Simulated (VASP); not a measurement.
Write the native input for VASP 6.6.1 that does the following.

```yaml
Task: G0W0 quasiparticle levels
Functional: PBE
Potentials_or_basis: VASP PAW PBE potentials, release 64 (Hf_sv_GW, O_GW)
Cutoff: 500 eV
k_mesh: 4 × 4 × 4
Occupations: gaussian, width 0.01 eV
Spin: no spin polarisation
Dipole_correction: no
GW_scheme: G0W0
GW_iterations: 1
Cutoff_of_the_response_function: 60
Frequency_points: 48
Empty_bands: 40
Further_INCAR_settings: ALGO = EVGW0; EDIFF = 1e-08; NBANDS = 52
```

HfO2:

```
Hf O
1.0
     0.00000    2.52918    2.52918
     2.52918    0.00000    2.52918
     2.52918    2.52918    0.00000
Hf O
1 2
Direct
  0.00000 0.00000 0.00000
  0.25000 0.25000 0.25000
  0.75000 0.75000 0.75000
```

One way to write it, as run:

POSCAR

```
HfO2
1.0
    0.0000000000      2.5291823194      2.5291823194
    2.5291823194      0.0000000000      2.5291823194
    2.5291823194      2.5291823194      0.0000000000
Hf O
1 2
Direct
    0.0000000000      0.0000000000      0.0000000000
    0.2500000000      0.2500000000      0.2500000000
    0.7500000000      0.7500000000      0.7500000000
```

INCAR.step1

```
SYSTEM = HfO2
  PREC = Accurate
  ENCUT = 500
  EDIFF = 1E-8
  ISMEAR = 0
  SIGMA = 0.01
  LREAL = .FALSE.
  LASPH = .TRUE.
  NELM = 60
  ALGO = Normal
  LWAVE = .TRUE.
  LCHARG = .FALSE.
  GGA = PE
```

INCAR.step2

```
SYSTEM = HfO2
  PREC = Accurate
  ENCUT = 500
  EDIFF = 1E-8
  ISMEAR = 0
  SIGMA = 0.01
  LREAL = .FALSE.
  LASPH = .TRUE.
  NELM = 1
  ALGO = Exact
  LWAVE = .TRUE.
  LCHARG = .FALSE.
  GGA = PE
  NBANDS = 52
  LOPTICS = .TRUE.
  ISTART = 1
```

INCAR.step3

```
SYSTEM = HfO2
  PREC = Accurate
  ENCUT = 500
  EDIFF = 1E-8
  ISMEAR = 0
  SIGMA = 0.01
  LREAL = .FALSE.
  LASPH = .TRUE.
  ALGO = EVGW0
  LWAVE = .FALSE.
  LCHARG = .FALSE.
  GGA = PE
  NELMGW = 1
  NBANDS = 52
  ENCUTGW = 60.0
  NOMEGA = 48
  PRECFOCK = Fast
  ISTART = 1
  NBANDSGW = 20
```

KPOINTS

```
Automatic mesh
0
G
  4 4 4
  0 0 0
```

Potentials or basis: VASP PAW PBE potentials, release 64 (Hf_sv_GW, O_GW).

The run is started by

```console
$ cat potpaw_PBE.64/Hf_sv_GW/POTCAR potpaw_PBE.64/O_GW/POTCAR > POTCAR
$ cp INCAR.step1 INCAR
$ mpirun -np 1 vasp_std > vasp.out
$ cp INCAR.step2 INCAR
$ mpirun -np 1 vasp_std > vasp.out
$ cp INCAR.step3 INCAR
$ mpirun -np 1 vasp_std > vasp.out
```

Results of the run:

- Band gap on the k mesh, mean-field level: 3.81 eV, direct
- Quasiparticle gap: 5.09 eV
- Least direct quasiparticle gap: 5.09 eV

Caveat: the k points lie up to 0.54 Å⁻¹ apart; screening cutoff and mesh are small and nothing is extrapolated, so the quasiparticle values aren't converged; spin-orbit coupling is left out, which moves the levels of the heavy elements.

Run time: 49 s on 1 thread of Intel(R) Xeon(R) 6975P-C (Granite Rapids), on a shared host, peak memory 0.27 GiB.

A closer look at the VASP input:

A setting needs another look in the VASP run above. The frequency grid, with NOMEGA = 48 and OMEGAMAX left to VASP, is too coarse. By default VASP stretches the grid to reach the deepest valence level, and Hf_sv_GW holds deep semicore states, so few points are left for the transitions near the gap.

The run was repeated with these lines in the INCAR, all else as before:

```
NOMEGA = 96
OMEGAMAX = 30
```

A third run, with NOMEGA = 192, tests whether that is enough.

|  | first run | second run | third run |
| --- | --- | --- | --- |
| quasiparticle gap (eV) | 5.09 | 4.99 | 4.98 |

The coarse grid made the gap 0.10 eV wider than the second run's. Refining further moves it by only 0.01 eV, so about 4.98 eV is the value to keep from these settings. The k mesh, the bands and the response cutoff are unchanged, so this says nothing about their convergence.

All runs used VASP 6.6.1, the later ones in a build with local bug fixes that don't change this comparison. The second took 81 s on one core of an Intel Xeon Platinum 8259CL, on a shared host.
